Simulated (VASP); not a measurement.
# Sb3Se (Cmmm) in VASP: a series of runs

Runs on Sb3Se. Level: PBE. Tasks: relaxation of cell and atoms, single point.

Everything below comes from runs of VASP 6.6.1. Logs are shortened: lines on timing, memory, paths and dates and some standing lists are left out, and cuts for length are marked.

## 1. The cell of the first run

It takes space group Cmmm (No. 65, orthorhombic). Conventional cell: a = 4.172 Å, b = 5.292 Å, c = 11.219 Å, α = 90.00°, β = 90.00°, γ = 90.00°. Within 4.4 Å of Sb (site symmetry mm2) lie 10 Sb at 3.37 to 4.17 Å and 4 Se at 3.48 to 3.84 Å. Within 4.4 Å of Sb (site symmetry mmm) lie 14 Sb at 3.37 to 4.17 Å. Se (site symmetry mmm) has 6 Se at 3.37 to 4.17 Å and 8 Sb at 3.48 to 3.84 Å within 4.4 Å.

The cell was built from a structure type or drawn by symmetry, and may not be a known phase.

## 2. Relaxation of cell and atoms, PBE

INCAR reads:

```
SYSTEM = Sb3Se
PREC = Accurate ; ENCUT = 600
EDIFF = 1E-7 ; ISMEAR = 0
SIGMA = 0.1 ; LREAL = .FALSE.
LASPH = .TRUE. ; NELM = 60
ALGO = Normal ; ISIF = 3
LWAVE = .FALSE. ; LCHARG = .FALSE.
GGA = PE ; IBRION = 2
NSW = 90 ; EDIFFG = -0.04
```

KPOINTS reads:

```
regular mesh
0
G
  6 6 2
  0 0 0
```

POSCAR reads:

```
Sb3Se
1.0
    2.0861822500     -2.6462479000      0.0000000000
    2.0861822500      2.6462479000      0.0000000000
    0.0000000000      0.0000000000     11.2187477600
Sb Se
3 1
Direct
    0.5000000000      0.5000000000      0.7518992400
    0.0000000000      0.0000000000      0.5000000000
    0.5000000000      0.5000000000      0.2481007600
    0.0000000000      0.0000000000      0.0000000000
```

Potentials or basis: VASP PAW PBE potentials, release 64 (Sb, Se).

Launch:

```
$ cat potpaw_PBE.64/Sb/POTCAR potpaw_PBE.64/Se/POTCAR > POTCAR
$ mpirun -np 1 vasp_std > vasp.out
```

OUTCAR:

```text
SYSTEM = Sb3Se
   PREC = Accurate
   ENCUT = 600
   EDIFF = 1E-7
   ISMEAR = 0
   LREAL = .FALSE.
   LASPH = .TRUE.
   NELM = 60
   ISIF = 3
   GGA = PE
   IBRION = 2
   NSW = 90
   EDIFFG = -0.04

 ion  position               nearest neighbor table
   1  0.500  0.500  0.752-   2 3.51   2 3.51
   2  0.000  0.000  0.500-   1 3.51   3 3.51   1 3.51   3 3.51
   3  0.500  0.500  0.248-   2 3.51   2 3.51
   4  0.000  0.000  0.000-

  LATTYP: Found a base centered orthorhombic cell.
 ALAT       =     4.1723645000
 B/A-ratio  =     1.2684643923
 C/A-ratio  =     2.6888225513

  Lattice vectors:

 A1 = (   2.0861822500,  -2.6462479000,   0.0000000000)
 A2 = (   2.0861822500,   2.6462479000,   0.0000000000)
 A3 = (   0.0000000000,   0.0000000000,  11.2187477600)

Analysis of symmetry for initial positions (statically):
=====================================================================
 Subroutine PRICEL returns:
 Original cell was already a primitive cell.

 Routine SETGRP: Setting up the symmetry group for a
 base centered orthorhombic supercell.

 Subroutine GETGRP returns: Found  8 space group operations
 (whereof  8 operations were pure point group operations)
 out of a pool of  8 trial point group operations.

The static configuration has the point symmetry D_2h.

Analysis of symmetry for dynamics (positions and initial velocities):
=====================================================================
 Subroutine PRICEL returns:
 Original cell was already a primitive cell.

 Routine SETGRP: Setting up the symmetry group for a
 base centered orthorhombic supercell.

 Subroutine GETGRP returns: Found  8 space group operations
 (whereof  8 operations were pure point group operations)
 out of a pool of  8 trial point group operations.

The dynamic configuration has the point symmetry D_2h.

 Subroutine INISYM returns: Found  8 space group operations
 (whereof  8 operations are pure point group operations),
 and found     1 'primitive' translations

----------------------------------------------------------------------------------------

                                     Primitive cell

  volume of cell :     123.8674

  direct lattice vectors                    reciprocal lattice vectors
     2.086182250 -2.646247900  0.000000000     0.239672253 -0.188946773  0.000000000
     2.086182250  2.646247900  0.000000000     0.239672253  0.188946773  0.000000000
     0.000000000  0.000000000 11.218747760     0.000000000  0.000000000  0.089136508

  length of vectors
     3.369686088  3.369686088 11.218747760     0.305194482  0.305194482  0.089136508

  position of ions in fractional coordinates (direct lattice)
     0.500000000  0.500000000  0.751899240
     0.000000000  0.000000000  0.500000000
     0.500000000  0.500000000  0.248100760
[... 91 lines left out ...]
   NELECT =      21.0000    total number of electrons
   NUPDOWN=      -1.0000    fix difference up-down
   EMIN   =  10.00;   EMAX   =-10.00  energy-range for DOS
   EFERMI =   0.00;   METHOD = LEGACY
   ISMEAR =     0;   SIGMA  =   0.10  broadening in eV -4-tet -1-fermi 0-gaus
   EFERMI_NEDOS =   21; number of points for ismear=-14 and -15
   IALGO  =     38    algorithm
   IMIX   =      4    mixing-type and parameters
     AMIX     =   0.40;   BMIX     =  1.00
     AMIX_MAG =   1.60;   BMIX_MAG =  1.00
  volume/ion in A,a.u.               =      30.97       208.97
  Fermi-wavevector in a.u.,A,eV,Ry     =   0.906071  1.712226 11.169901  0.820965
  Thomas-Fermi vector in A             =   2.029715
   LORBIT       =      0    0 simple, 1 ext, 2 COOP (PROOUT), +10 PAW based schemes
   GGA     = PE    functional components
   LHFCALC =     F    Hartree Fock is set to
   AEXX    =    0.0000 exact exchange contribution
   IVDW    =     0    specifies the selected vdW correction
   LEPSILON=     F    determine dielectric tensor
   LRPA    =     F    only Hartree local field effects (RPA)
 conjugate gradient relaxation of ions
 non-spin polarized calculation
 Gauss-broadening in eV      SIGMA  =   0.10
  energy-cutoff  :      600.00
  volume of cell :      123.87
 maximum number of plane-waves:      4176
   NGX = 13   NGY = 13   NGZ = 45

--------------------------------------- Ionic step        1  -------------------------------------------

 number of electron      20.9999999 magnetization

 Free energy of the ion-electron system (eV)
  ---------------------------------------------------
  ext. energy  EPLUGINS =         0.00000000
  ---------------------------------------------------
  free energy    TOTEN  =       -14.22003225 eV

  energy without entropy =      -14.20289206  energy(sigma->0) =      -14.21146216

 E-fermi :   5.3510     XC(G=0):  -9.4071

 val. band max:        5.3132322744   @ k =   0.5000   0.1667   0.5000
 cond. band min:       5.3576561237   @ k =   0.1667   0.1667   0.5000
 fundamental gap:      0.0444238494
 Fermi energy:         5.3509724855

 k-point     1 :       0.0000    0.0000    0.0000
  band No.  band energies     occupation
      1      -7.6296      2.00000
      2      -5.9600      2.00000
      3      -5.2196      2.00000
      4      -3.7581      2.00000
      5       0.9079      2.00000
      6       4.2784      2.00000
      7       4.5173      2.00000
      8       5.5801      0.00120
      9       6.3948      0.00000
     10       7.2984      0.00000
     11       8.0572      0.00000
     12       8.4868      0.00000
     13       8.7610      0.00000
     14       9.1086      0.00000
[... 498 lines left out ...]
  FREE ENERGIE OF THE ION-ELECTRON SYSTEM (eV)
  ---------------------------------------------------
  free  energy   TOTEN  =       -14.7976224840 eV

  energy  without entropy=      -14.7828545029  energy(sigma->0) =      -14.79023849

[... ionic steps 4 to 16 ...]

--------------------------------------- Ionic step       17  -------------------------------------------

 number of electron      20.9999999 magnetization

------------------------ aborting loop because EDIFF is reached ----------------------------------------
[... 71 lines left out ...]
--------------------------------------- Ionic step       19  -------------------------------------------

 number of electron      21.0000000 magnetization

 Free energy of the ion-electron system (eV)
  ---------------------------------------------------
  ext. energy  EPLUGINS =         0.00000000
  ---------------------------------------------------
  free energy    TOTEN  =       -14.97242850 eV

  energy without entropy =      -14.95499598  energy(sigma->0) =      -14.96371224

 E-fermi :   7.3737     XC(G=0): -10.1514

 val. band max:        7.3630351120   @ k =   0.3333   0.3333   0.0000
 cond. band min:       7.4178668380   @ k =   0.5000   0.1667   0.5000
 fundamental gap:      0.0548317260
 Fermi energy:         7.3737113681

 k-point     1 :       0.0000    0.0000    0.0000
  band No.  band energies     occupation
      1      -6.9269      2.00000
      2      -4.3761      2.00000
      3      -3.9590      2.00000
      4      -1.1121      2.00000
      5       1.9901      2.00000
      6       6.6678      2.00000
      7       7.4438      0.32143
      8       7.6557      0.00007
      9       8.1559      0.00000
     10       9.8270      0.00000
     11      10.2575      0.00000
     12      11.4904      0.00000
     13      11.7107      0.00000
     14      11.7518      0.00000
[... 422 lines left out ...]
  FREE ENERGIE OF THE ION-ELECTRON SYSTEM (eV)
  ---------------------------------------------------
  free  energy   TOTEN  =       -14.9724285007 eV

  energy  without entropy=      -14.9549959754  energy(sigma->0) =      -14.96371224

 reached required accuracy - stopping structural energy minimisation
```

OSZICAR:

```text
N       E                     dE             d eps       ncg     rms          rms(c)
DAV:   1     0.107228260891E+03    0.10723E+03   -0.78719E+03   728   0.132E+03
DAV:   2    -0.564056357800E+01   -0.11287E+03   -0.11095E+03   922   0.188E+02
DAV:   3    -0.142225197698E+02   -0.85820E+01   -0.82636E+01   922   0.537E+01
[... 197 lines left out ...]
DAV:   5    -0.149724309516E+02    0.11759E-04   -0.29631E-05   848   0.350E-02    0.217E-02
DAV:   6    -0.149724281109E+02    0.28407E-05   -0.81765E-06   794   0.180E-02    0.187E-03
DAV:   7    -0.149724282774E+02   -0.16647E-06   -0.17876E-07   576   0.307E-03    0.102E-03
DAV:   8    -0.149724284531E+02   -0.17571E-06   -0.28258E-08   382   0.121E-03    0.217E-04
DAV:   9    -0.149724285007E+02   -0.47613E-07   -0.59033E-09   370   0.574E-04
  19 F= -.14972429E+02 E0= -.14963712E+02  d E =-.118781E-02
```

Run time: 17 min. Hardware: 1 thread of Intel Xeon 8259CL, shared host; peak memory 0.3 GiB.

What came out:

- Free energy: -14.9724 eV
- Relaxed volume: 25.99 Å³/atom
- Relaxed cell: a = 3.406 Å, b = 3.406 Å, c = 9.891 Å, α = 90.00°, β = 90.00°, γ = 115.06°
- Space group after relaxing (to 0.1 Å): Cmmm (No. 65)
- Energy gained by relaxing: 188.1 meV/atom
- Ionic steps: 19
- Pressure after relaxing: -0.1 GPa
- Largest force after relaxing: 0.008 eV/Å

Forces on the atoms (eV/Å):
```
Sb   0.000  0.000 -0.008
Sb   0.000  0.000  0.000
Sb   0.000  0.000  0.008
Se   0.000  0.000  0.000
```

The path:
```
step  energy change (eV)  largest force (eV/Å)  pressure (GPa)  volume (Å³)
   1              0.0000                0.1137           -7.39       123.87
   2             -0.5579                0.3535            2.24        99.98
   3             -0.5776                0.3124            0.22       103.05
   4             -0.5774                0.3072           -0.02       103.44
   5             -0.6051                0.2987           -0.02       103.20
   6             -0.6637                0.3463            0.37       102.54
   7             -0.6969                0.1615            1.57       100.75
   8             -0.7162                0.0599            0.44       102.89
   9             -0.7179                0.0253            0.02       103.80
  10             -0.7308                0.0081           -0.21       103.98
  11             -0.7421                0.0246           -0.50       104.21
  12             -0.7401                0.1110           -0.61       104.60
  13             -0.7442                0.0746           -0.65       104.42
  14             -0.7443                0.0523           -0.61       104.33
  15             -0.7480                0.0296            0.30       102.86
  16             -0.7481                0.0328            0.21       103.00
  17             -0.7502                0.0050            0.31       102.98
  18             -0.7512                0.0243            0.43       102.96
  19             -0.7524                0.0080           -0.11       103.96
```

Final structure:
```xyz
4
Lattice="1.8286 -2.8738 0.0000 1.8286 2.8738 0.0000 0.0000 0.0000 9.8911" Properties=species:S:1:pos:R:3 pbc="T T T"
Sb    1.8286    0.0000    7.5983
Sb    0.0000    0.0000    4.9456
Sb    1.8286    0.0000    2.2929
Se    0.0000    0.0000    0.0000
```

Levels at points of the mesh, in eV from the Fermi level:
```
           k point  band 7  band 8  band 9  band 10  band 11  band 12  band 13  band 14
(0.00, 0.00, 0.00)    0.07    0.28    0.78     2.45     2.88     4.12     4.34     4.38
(0.50, 0.00, 0.00)   -3.05   -2.71   -1.94    -1.03    -0.63     1.08     1.67     1.76
(0.50, 0.50, 0.00)   -4.14   -3.14   -2.42    -1.33    -0.15     0.19     0.47     0.89
(0.00, 0.00, 0.50)   -0.69    0.78    1.97     3.44     3.66     4.05     4.21     4.22
(0.50, 0.00, 0.50)   -4.48   -4.30   -0.76    -0.24     0.45     0.79     1.97     2.24
(0.50, 0.50, 0.50)   -2.62   -2.38   -2.37    -1.97    -1.31    -0.73     1.53     1.77
```

Caveat: the volume moved by over 15 % at a fixed basis, so the end points are rough; the highest band isn't always empty, so the run may have too few bands; spin-orbit coupling is left out, which moves the levels of the heavy elements.

## 3. Single point, PBE

This run uses another cell than the first one, of 26.10 Å³/atom.

INCAR reads:

```
SYSTEM = Sb3Se
PREC = Accurate
ENCUT = 520
EDIFF = 1E-6
ISMEAR = 0
SIGMA = 0.1
LREAL = .FALSE.
LASPH = .TRUE.
NELM = 80
ALGO = Normal
ISIF = 2
LWAVE = .FALSE.
LCHARG = .TRUE.
GGA = PE
LELF = .TRUE.
LVHAR = .TRUE.
NBANDS = 18
```

KPOINTS reads:

```
Automatic mesh
0
G
  16 16 6
  0 0 0
```

POSCAR reads:

```
Sb3Se
1.0
    1.8768175020     -2.8708421890      0.0000000000
    1.8768175020      2.8708421890      0.0000000000
    0.0000000000      0.0000000000      9.6882595446
Sb Se
3 1
Direct
    0.5000000000      0.5000000000      0.7709329664
    0.0000000000      0.0000000000      0.5000000000
    0.5000000000      0.5000000000      0.2290670336
    0.0000000000      0.0000000000      0.0000000000
```

Potentials or basis: VASP PAW PBE potentials, release 64 (Sb, Se).

Launch:

```
$ cat potpaw_PBE.64/Sb/POTCAR potpaw_PBE.64/Se/POTCAR > POTCAR
$ mpirun -np 1 vasp_std > vasp.out
```

Run time: 11 min. Hardware: 1 thread of Intel Xeon 8259CL, shared host; peak memory 0.62 GiB.

Results (log left out):

```
Free energy            : -15.0400 eV
Pressure               : -0.1 GPa
Band gap on the k mesh : zero (an odd number of electrons rules out a gap without spin polarisation)
```

Forces in eV/Å, atoms in the order of the input:
```
Sb   0.000  0.000 -0.002
Sb   0.000  0.000  0.000
Sb   0.000  0.000  0.002
Se   0.000  0.000  0.000
```

Levels at points of the mesh, in eV from the Fermi level:
```
           k point  band 9  band 10  band 11  band 12  band 13  band 14
(0.00, 0.00, 0.00)    0.67     2.04     2.44     3.70     4.03     4.12
(0.50, 0.00, 0.00)   -1.93    -1.06    -0.70     1.04     1.58     1.67
(0.50, 0.50, 0.00)   -2.89    -1.07    -0.57    -0.25     0.21     0.55
(0.00, 0.00, 0.50)    1.49     3.46     3.50     3.78     3.80     3.88
(0.50, 0.00, 0.50)   -0.83    -0.12     0.41     0.76     2.18     2.27
(0.50, 0.50, 0.50)   -2.17    -2.02    -1.42    -1.22     1.30     1.36
```

Caveat: spin-orbit coupling is left out, which moves the levels of the heavy elements.

## 4. Relaxation of cell and atoms, PBE

This run uses another cell than the first one, of 26.22 Å³/atom.

INCAR reads:

```
ALGO = Fast
EDIFF = 1E-6
EDIFFG = -0.01
ENCUT = 600
GGA = PE
IBRION = 2
ISIF = 3
ISMEAR = 0
LASPH = True
LCHARG = False
LREAL = False
LWAVE = False
NELM = 80
NSW = 100
PREC = Accurate
SIGMA = 0.1
```

KPOINTS reads:

```
k-points
0
Gamma
  16 16 6
```

POSCAR reads:

```
Sb3Se
1.0
    1.7559520345     -2.9228574305      0.0000000000
    1.7559520345      2.9228574305      0.0000000000
    0.0000000000      0.0000000000     10.2176174472
Sb Se
3 1
Direct
    0.5000000000      0.5000000000      0.7724414349
    0.0000000000      0.0000000000      0.5000000000
    0.5000000000      0.5000000000      0.2275585651
    0.0000000000      0.0000000000      0.0000000000
```

Launch:

```
$ cat potpaw_PBE.64/Sb/POTCAR potpaw_PBE.64/Se/POTCAR > POTCAR
$ mpirun -np 1 vasp_std > vasp.out
```

It took 53 min on 1 thread of Oxide Virtual Turin-like, shared host; peak memory 0.66 GiB.

Results (log left out):

```yaml
Free_energy: -15.0402 eV
Relaxed_volume: 26.04 Å³/atom
Relaxed_cell: a = 3.428 Å, b = 3.428 Å, c = 9.679 Å, α = 90.00°, β = 90.00°, γ = 113.68°
Space_group_after_relaxing_to_0.1_Å: Cmmm (No. 65)
Energy_gained_by_relaxing: 14.7 meV/atom
Ionic_steps: 15
Pressure_after_relaxing: 0.0 GPa
Largest_force_after_relaxing: 0.007 eV/Å
```

Forces on the atoms (eV/Å):
```
Sb   0.000  0.000  0.007
Sb   0.000  0.000  0.000
Sb   0.000  0.000 -0.007
Se   0.000  0.000  0.000
```

Step by step:
| step | energy change (eV) | largest force (eV/Å) | pressure (GPa) | volume (Å³) |
| --- | --- | --- | --- | --- |
| 1 | 0.0000 | 0.1412 | -0.31 | 104.88 |
| 2 | -0.0192 | 0.0450 | 0.12 | 104.10 |
| 3 | -0.0354 | 0.1422 | 1.02 | 102.71 |
| 4 | -0.0472 | 0.1406 | 0.26 | 103.81 |
| 5 | -0.0500 | 0.1274 | -0.37 | 104.80 |
| 6 | -0.0501 | 0.1282 | -0.32 | 104.72 |
| 7 | -0.0529 | 0.1186 | -0.22 | 104.51 |
| 8 | -0.0565 | 0.0792 | 0.07 | 103.98 |
| 9 | -0.0565 | 0.0713 | 0.12 | 103.90 |
| 10 | -0.0579 | 0.0430 | 0.00 | 104.15 |
| 11 | -0.0583 | 0.0108 | -0.13 | 104.44 |
| 12 | -0.0585 | 0.0076 | 0.10 | 104.05 |
| 13 | -0.0585 | 0.0087 | 0.04 | 104.17 |
| 14 | -0.0586 | 0.0021 | 0.02 | 104.17 |
| 15 | -0.0587 | 0.0071 | -0.01 | 104.17 |

Final structure:
```
CELL_PARAMETERS angstrom
1.87508 -2.86985 0.00000
1.87508 2.86985 0.00000
0.00000 0.00000 9.67928
ATOMIC_POSITIONS crystal
Sb 0.50000 0.50000 0.77067
Sb 0.00000 0.00000 0.50000
Sb 0.50000 0.50000 0.22933
Se 0.00000 0.00000 0.00000
```

Levels at points of the mesh, in eV from the Fermi level:
```csv
k point,band 7,band 8,band 9,band 10,band 11,band 12,band 13,band 14
"(0.00, 0.00, 0.00)",0.25,0.38,0.67,2.03,2.45,3.70,4.04,4.12
"(0.50, 0.00, 0.00)",-2.93,-2.61,-1.94,-1.06,-0.70,1.04,1.58,1.66
"(0.50, 0.50, 0.00)",-4.10,-3.05,-2.89,-1.07,-0.57,-0.25,0.21,0.56
"(0.00, 0.00, 0.50)",-1.10,0.68,1.49,3.48,3.52,3.79,3.81,3.89
"(0.50, 0.00, 0.50)",-4.47,-4.36,-0.83,-0.12,0.41,0.76,2.18,2.28
"(0.50, 0.50, 0.50)",-2.83,-2.54,-2.18,-2.02,-1.42,-1.22,1.30,1.37
```

Caveat: the highest band isn't always empty, so the run may have too few bands; spin-orbit coupling is left out, which moves the levels of the heavy elements.

## 5. Overview

| task | cell | k mesh | cutoff (eV) | pressure (GPa) | relaxed volume (Å³/atom) | largest force (eV/Å) |
| --- | --- | --- | --- | --- | --- | --- |
| relaxation of cell and atoms | relaxed from a = 3.370, b = 3.370, c = 11.219 Å, angles 90.0, 90.0, 103.5°, 4 atoms, atomic positions A | 6 × 6 × 2 | 600 | -0.1 | 25.99 | 0.01 |
| single point | a = 3.430, b = 3.430, c = 9.688 Å, angles 90.0, 90.0, 113.7°, 4 atoms, atomic positions B | 16 × 16 × 6 | 520 | -0.1 | - | - |
| relaxation of cell and atoms | relaxed from a = 3.410, b = 3.410, c = 10.218 Å, angles 90.0, 90.0, 118.0°, 4 atoms, atomic positions C | 16 × 16 × 6 | 600 | 0.0 | 26.04 | 0.01 |

Alike in all rows: level PBE; potentials or basis VASP PAW PBE potentials, release 64 (Sb, Se); no spin polarisation; smearing gaussian 0.1 eV.

Caveats: spin-orbit coupling is left out, which moves the levels of the heavy elements; the highest band isn't always empty, so the run may have too few bands (at least some runs); the volume moved by over 15 % at a fixed basis, so the end points are rough (at least some runs).

Absolute energies hang on the potentials; compare differences alone.

A closer look at the VASP input:

There is a warning in the output of one of the VASP runs behind these results (Sb3Se, PBE, 6×6×2 mesh):

```
Your highest band is occupied at some k-points! Unless you are
performing a calculation for an insulator or semiconductor, without
unoccupied bands, you have included TOO FEW BANDS!! Please increase
the parameter NBANDS in file INCAR to ensure that the highest band
is unoccupied at all k-points. It is always recommended to include
a few unoccupied bands to accelerate the convergence of
molecular-dynamics runs (even for insulators or semiconductors),
since the presence of unoccupied bands improves wavefunction
prediction and helps to suppress 'band-crossings'.
```

With 14 bands the highest one wasn't always empty. A run without an empty band can't tell whether further states should be occupied, and if they should, its results are off.

So the calculation was run again with this line in the INCAR, and nothing else changed:

```
NBANDS = 20
```

The warning no longer appears.

|  | first run | second run |
| --- | --- | --- |
| energy per atom, σ → 0 (eV) | -3.7409 | -3.7410 |
| relaxed volume per atom (Å³) | 25.99 | 25.95 |
| relaxed length of the first cell vector (Å) | 3.406 | 3.404 |
| relaxed length of the third cell vector (Å) | 9.891 | 9.878 |

Here the values hardly move, which could only be known by checking.

Both runs used VASP 6.6.1, the later one in a build with local bug fixes. The second took 7.5 min on one core of an Intel Xeon 6975P-C, on a shared host.
